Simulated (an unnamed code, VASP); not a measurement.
# Cross-check of Te2Mo between VASP and the unnamed code, part 2 of 2

Aim: how closely do two programs agree when they are given the same cell, functional and k mesh? The cell is taken from a series of runs on this material, whose earlier steps may have relaxed, scaled, displaced or heated it; both programs get it as it stands.

VASP 6.6.1 and the unnamed code.

So far: Starting point; VASP: zone-centre phonons, PBEsol.

## 3. The unnamed code: zone-centre phonons, PBEsol

Level of this step: the unnamed code beside VASP: Kohn-Sham DFT, plane waves, PBEsol (unnamed code).

The unnamed code runs on its PAW soft_1 files.

The same cell, functional, mesh and smearing now go to the unnamed code, which takes its cutoff from its data sets.

The input, input.yaml:

```yaml
crystal:
  lattice:
    - [3.3610107705, 0.0, 0.0]
    - [-1.6805053853, 2.9701231731, 0.0]
    - [0.0, 0.0, 30.424]
  atoms:
    - { symbol: Mo, position: [0.0, 0.0, 0.328687878] }
    - { symbol: Te, position: [0.3312066693, 0.6624133386, 0.3904760147] }
    - { symbol: Te, position: [0.6687933307, 0.3375866614, 0.2668997413] }
  periodic: [true, true, false]
kpoints:
  mp_grid: { grid: [15, 15, 1] }
hamiltonian:
  xc: pbesol
  pseudopotentials: { kind: paw, paw: { folder: soft_1 }, xc_functional: pbe }
scf:
  occupations: { method: methfessel_paxton, width: 0.2 }
output:
  eigenvalues: true
phonons:
  method: dfpt
```

Command:

```sh
$ dft run input.yaml --threads 4 --pin off --max-ram 16384MiB --backend cpu --events-out ev --progress --plain --runs-dir out
```

Numbers of over 12 decimals in the logs are rounded to 6 here.

The log of the run:

```text
Warning: crystal.symmetry: narrowed to the stabiliser of the run's FFT grids — unitary ops 4 → 2. A phonons.method: dfpt run fills in the rows of the dynamical matrix that it does not solve by its symmetry operations, which is exact only for operations that map its FFT grids onto themselves: filled in by any other, the frequencies could depend on the order in which like atoms are typed, or, by more than the grids' own error, on where the crystal sits among the grids' points. Excluded: 2 operations. The run can therefore solve more perturbations, solve them on more k-points, or both, and cost more. [rest of the remark cut]
Engine: dft, aarch64-unknown-linux-gnu
Pseudopotentials: kind: paw
Pseudopotential: Mo, paw, valence charge 14, recommended cutoff 420 eV (normal), soft_1/Mo.paw
Pseudopotential: Te, paw, valence charge 16, recommended cutoff 420 eV (normal), soft_1/Te.paw
Functional definition: PBEsol
  exchange = pbesol_x
  correlation = pbesol_c
Crystal: 3 atoms, lattice volume = 303.711 Å³
Basis set: ecut = 420 eV, 5957 PW (Γ), exchange–correlation on 48×48×432 points (8 copies of the dense FFT grid, shifted against one another)
Bands: 28, of which v1, the nominal top of the filled ones, is band 23 counted from 1 (22 counted from 0)
Symmetry: 4 space group operations
k-points: 64 of 225 (irreducible under 2 space group operations, time reversal used)
Non-local potential: Mo, projectors of the file, l = 0: 3, l = 1: 2, l = 2: 2, l = 3: 1
Non-local potential: Te, projectors of the file, l = 0: 2, l = 1: 2, l = 2: 2, l = 3: 1
PAW form: soft (Blöchl's): semilocal exchange-correlation on the pseudo side does not see the compensation charge
PAW frozen core: Mo, regenerated for the run's functional, and the local potential with it (the file was generated under x = pbe(κ = 0.804, μ = 0.219515), c = pbe(β = 0.066725))
PAW frozen core: Te, regenerated for the run's functional, and the local potential with it (the file was generated under x = pbe(κ = 0.804, μ = 0.219515), c = pbe(β = 0.066725))
PAW one-centre angular grid: Mo, 590 points (default); XC on 64 Gauss nodes
PAW one-centre angular grid: Te, 590 points (default); XC on 64 Gauss nodes
Initial density: superposition of atomic densities (neutral atoms: chi_scale 0, normalization atom)
Initial wavefunctions: pseudopotential atomic-orbital guess
Functional: x = pbesol(κ = 0.804, μ = 0.123457), c = pbesol(β = 0.046)
SCF iter   1: F=—  HF=-18701.687312 eV  |F-HF|=—  |Δ(HF+E_count)|=         —  Δρ=2.34e-2  dr2=2.31e0  ethr=3.10e-3  ⟨swp⟩=16.0  Hψ=13803  notcnv=0
preconditioner: auto → LDOS  [metal: Δε(μ)=0.026 eV  Ē_g=7.800 eV  σ=0.200 eV  W_gap=0.11  n_scr=18 (ndim 8)  ℏωp=9.0 eV  f_vac=0.734  D(μ)=0.64/eV (n_scr^D=4)  β→1.0]
SCF iter   2: F=—  HF=-18701.734557 eV  |F-HF|=—  |Δ(HF+E_count)|=   4.72e-2  S|Δr|=    0.00e0  Δρ=2.57e-2  dr2=3.00e0  ethr=3.10e-3  ⟨swp⟩=4.4  Hψ=5110  notcnv=0  defer=8
SCF iter   3: F=—  HF=-18700.980523 eV  |F-HF|=—  |Δ(HF+E_count)|=   7.54e-1  S|Δr|=    0.00e0  Δρ=3.59e-3  dr2=6.87e-2  ethr=3.10e-3  ⟨swp⟩=3.9  Hψ=5047  notcnv=0  defer=11
SCF iter   4: F=—  HF=-18700.968551 eV  |F-HF|=—  |Δ(HF+E_count)|=   1.20e-2  S|Δr|=    0.00e0  Δρ=8.68e-4  dr2=1.05e-2  ethr=1.49e-4  ⟨swp⟩=2.8  Hψ=3188  notcnv=0  defer=6
SCF iter   5: F=—  HF=-18700.966725 eV  |F-HF|=—  |Δ(HF+E_count)|=   1.83e-3  S|Δr|=    0.00e0  Δρ=2.34e-4  dr2=2.12e-4  ethr=2.28e-5  ⟨swp⟩=4.0  Hψ=3916  notcnv=0  defer=6
SCF iter   6: F=—  HF=-18700.966789 eV  |F-HF|=—  |Δ(HF+E_count)|=   6.40e-5  S|Δr|=    0.00e0  Δρ=5.84e-5  dr2=8.03e-6  ethr=4.61e-7  ⟨swp⟩=3.0  Hψ=3521  notcnv=0  defer=6
SCF iter   7: F=—  HF=-18700.966796 eV  |F-HF|=—  |Δ(HF+E_count)|=   6.71e-6  S|Δr|=    0.00e0  Δρ=1.40e-5  dr2=3.56e-7  ethr=1.75e-8  ⟨swp⟩=3.3  Hψ=3971  notcnv=0  defer=6
SCF iter   8: F=—  HF=-18700.966787 eV  |F-HF|=—  |Δ(HF+E_count)|=   8.58e-6  S|Δr|=    0.00e0  Δρ=3.21e-6  dr2=2.99e-8  ethr=7.75e-10  ⟨swp⟩=3.5  Hψ=4021  notcnv=0  defer=6
SCF iter   9: F=—  HF=-18700.966787 eV  |F-HF|=—  |Δ(HF+E_count)|=   1.65e-8  S|Δr|=    0.00e0  Δρ=7.80e-7  dr2=2.54e-9  ethr=6.50e-11  ⟨swp⟩=4.0  Hψ=4497  notcnv=0  defer=6
SCF iter  10: F=—  HF=-18700.966787 eV  |F-HF|=—  |Δ(HF+E_count)|=  8.11e-10  S|Δr|=    0.00e0  Δρ=1.47e-7  dr2=5.93e-11  ethr=5.52e-12  ⟨swp⟩=3.6  Hψ=4229  notcnv=0  defer=6
SCF iter  11: F=-18700.966787 eV  HF=-18700.966787 eV  |F-HF|=3.64e-12  |Δ(HF+E_count)|=   1.56e-9  S|Δr|=    0.00e0  Δρ=5.37e-8  dr2=8.73e-12  ethr=1.00e-12  ⟨swp⟩=18.0  Hψ=15211  notcnv=0
SCF 1 converged in 11 iterations: F = -18700.966787 eV  dr2 = 8.73e-12
  greatest PAW one-centre occupation: 0.998 electrons in one spin orbital (limit 2), on the Mo atom at site 0 (counted from 0), in its partial waves of l = 0
DFPT response loops at Γ: preconditioner auto → none (partly filled bands, converged f_vac=0.739); β = 0.50; Broyden in place of MSR1
SCF converged after 11 iterations
Stability not checked: this state was not tested for a lower state beside it, because cold or Methfessel-Paxton smearing, or corrected tetrahedra, fill the levels in a way that the test cannot read (fill_not_monotonic; see scf.lower_state_search)
Free energy (F): -18700.966787 eV
Harris-Foulkes:  -18700.966787 eV  (|F-HF|=3.64e-12)
Internal energy: -18700.973154 eV  (E = F + TS)
E sigma→0 (E₀):  -18700.968379 eV
Entropy (-TS):   0.006367 eV (2.122 meV/atom)
Fermi energy:    -4.250900 eV
Step filling:    the computed levels leave a gap of 0.0169 eV = 0.1 smearing widths at the electron count; against every level under it full and every level over it empty, smearing changes F+E_penalty+E_count by +2.386 meV and its σ→0 estimate by +0.794 meV
--- Per-component energies (eV) ---
  E_band       = -1362.539923
  E_kinetic    = 770.194614
  E_local      = -113262.826647  (includes V_loc(G=0)·N_el)
  E_nonlocal   = 289.166293
  E_hartree    = 56110.233386
  E_xc         = -418.977685
  E_vxc        = -423.994000  (∫ρ·V_xc dr)
  E_paw        = -12343.044331  (= ΣΔE_a)
  E_vpaw       = -955.547391  (= ΣTr[D̂ρ^β])
  E_aug_tail   = 0.000217  (compensation charges beyond the density's cutoff)
  E_ewald      = 50153.322079
  E_core_change = 0.958922  (= ΣΔE_core)
  E_smearing   = 0.006367  (= −TS)
  E_closure    = 0.000000  (closes the sum)
  Σ components = -18700.966787   (vs F -18700.966787, Δ=0.00e0)
--- Band table (eV; the first three rows and the last of 64) ---
  k-point 0: bands = [... 19 lower, -6.4441, -5.8330, -4.9867, -4.8255, -2.4418, -2.2118, -0.6866 (-0.6891°), -0.4466, ... 1 higher]
  k-point 1: bands = [... 19 lower, -6.4111, -5.8268, -5.1091, -4.9005, -2.7753, -2.2061, -0.8675 (-0.8675°), -0.5885, ... 1 higher]
  k-point 2: bands = [... 19 lower, -6.3405, -5.9044, -5.4526, -5.0592, -3.3480, -2.2476, -1.7656, -0.5829, ... 1 higher]
  k-point 63: bands = [... 19 lower, -7.7587, -7.5124, -6.7629, -4.4982, -4.1292, -3.0722, -2.6267, -1.0557, ... 1 higher]
  ° read free of the cell's end (the report's vacuum.weakly_bound_levels)
--- Phonons (Γ-DFPT): 9 representative perturbations + reference, on 64 of 225 k-points (Σ response iterations 39) ---
  ASR residual: 8.700e-5 → 0.000e0 eV/Å²; symmetrization residual: 5.058e-5 eV/Å²
  The last average, over the group as it would stand without the narrowing to the FFT grids, took up to 1.504e-5 eV/Å² of the zone centre's force constants
  ASR residual per site (eV/Å²): 8.70e-5 4.03e-5 6.37e-5
  Γ frequencies (cm⁻¹): 0.00 0.00 0.00 112.24 113.09 164.50 181.09 185.23 247.93
  non-analytic LO–TO correction: not included (Born effective charges unavailable; polar crystals: no LO–TO splitting at Γ)
```

The job ended after 2.6 min (4 threads of Arm Neoverse V1, shared host; peak memory 2 GiB).

In the SCF lines HF is the Harris–Foulkes energy and dr2 the Hartree energy of the density residual, in eV; the loop may stop once dr2 is under the threshold and the program's other checks hold. Hψ counts applications of the Hamiltonian.

## 4. Comparison

Known differences besides the potentials themselves: the unnamed code cuts the interaction across the vacuum, VASP repeats the sheet with a dipole correction (LDIPOL); the data sets hold 46 valence electrons in the unnamed code (on its PAW soft_1 files) and 26 in VASP; the cutoff is 420 eV in the unnamed code and 500 eV in VASP; the unnamed code makes its cores anew for this functional, VASP keeps those of its PBE data sets. Total energies have different zeros and are not compared.

Both answers:

```
                              quantity  unnamed   VASP  difference
frequency 1 of the sorted lists (cm⁻¹)     0.0  -123.5      +123.5
```

That frequency is where the two lists differ most. Here are all the zone-centre modes by rising frequency (cm⁻¹; imaginary ones negative). Three are rigid translations and should lie at zero:

```
program                                                        modes
 unnamed     0.0, 0.0, 0.0, 112.2, 113.1, 164.5, 181.1, 185.2, 247.9
   VASP  -123.5, -0.1, 0.0, 112.2, 113.1, 165.0, 181.2, 185.1, 362.5
```

Not compared: the zone-centre modes one by one (VASP has an acoustic mode far from zero). Where the cell holds vacuum, a pressure given here is an average over it and none of the material.

## 5. Results

```json
{
 "difference in frequency 1 of the sorted lists (zone-centre phonons, PBEsol)": "124 cm⁻¹"
}
```

**Reading.** The difference in frequency 1 of the sorted lists is 124 cm⁻¹ (zone-centre phonons, PBEsol). The data sets hold unlike numbers of valence electrons (46 in the unnamed code and 26 in VASP), so part of the differences may come from the potentials. What causes the difference of the zone-centre phonons, PBEsol pair stays open here. How closely two codes agree says nothing of how well the functional describes the real material.

## Going back: the dipole correction in a response run

The run discussed here is from an earlier part, so its input isn't shown above.

The input of VASP's phonon run of Te2Mo at PBEsol combines linear response (IBRION = 8) with the dipole correction (LDIPOL). VASP doesn't warn of that, but in this version the combination can spoil the modes that move atoms along the normal. The modes show it: a free slab can be moved in any direction at no cost, so three of them must be zero, yet only two lie within 10 cm⁻¹ of zero.

The rerun leaves the dipole correction out. Changes to INCAR:

```diff
-LDIPOL = .TRUE.
-IDIPOL = 3
-DIPOL = 0.5 0.5 0.329
-LVHAR = .TRUE.
-KPAR = 2
+KPAR = 8
```

KPAR shares the k points among the ranks. The runs of the test:

| run | LDIPOL |
| --- | --- |
| first run | on |
| rerun | off |
| finite displacements | on |

The modes in cm⁻¹, with imaginary ones negative and each column sorted, so that a row need not be the same vibration throughout:

| no. | first run | rerun | finite displacements | unnamed code, unchanged |
| --- | --- | --- | --- | --- |
| 1 | -123.5 | -0.1 | 0.0 | 0.0 |
| 2 | -0.1 | 0.0 | 0.0 | 0.0 |
| 3 | 0.0 | 0.0 | 0.0 | 0.0 |
| 4 | 112.2 | 112.2 | 112.2 | 112.2 |
| 5 | 113.1 | 113.1 | 113.0 | 113.1 |
| 6 | 165.0 | 165.0 | 164.9 | 164.5 |
| 7 | 181.2 | 181.2 | 181.2 | 181.1 |
| 8 | 185.1 | 185.1 | 185.2 | 185.2 |
| 9 | 362.5 | 250.7 | 248.9 | 247.9 |

Finite displacements (IBRION = 6) are an independent check, and do work with the dipole correction. Row by row, the rerun and that check differ by at most 1.8 cm⁻¹. The first run was on 2 MPI ranks of Intel Xeon Platinum 8488C (Sapphire Rapids), shared host. The new runs used another build of VASP 6.6.1, on 8 MPI ranks of AMD EPYC (Zen 3) in a virtual machine, shared host.

Row by row, the first run and the rerun differ most at no. 1 (-123.5 against -0.1 cm⁻¹) and no. 9 (362.5 against 250.7 cm⁻¹). Row by row, the rerun and the unnamed code differ by at most 2.8 cm⁻¹. The new values replace the first ones. The other numbers above are still those of the first settings.

[Lines on the potential files, build, host, timing and source positions are cut from VASP's logs without a mark.]

[Logs are printed without paths, hosts, clocks, repeated set-up lines and the standing remarks that a program may print on its own settings, such as how far it seeks lower states.]

[Hosts, paths, dates, database ids (printed as entryN), source tags and the programs' standing remarks are cut or masked in the printed files.]

[VASP runs that did not converge can be left out without a line of their own.]
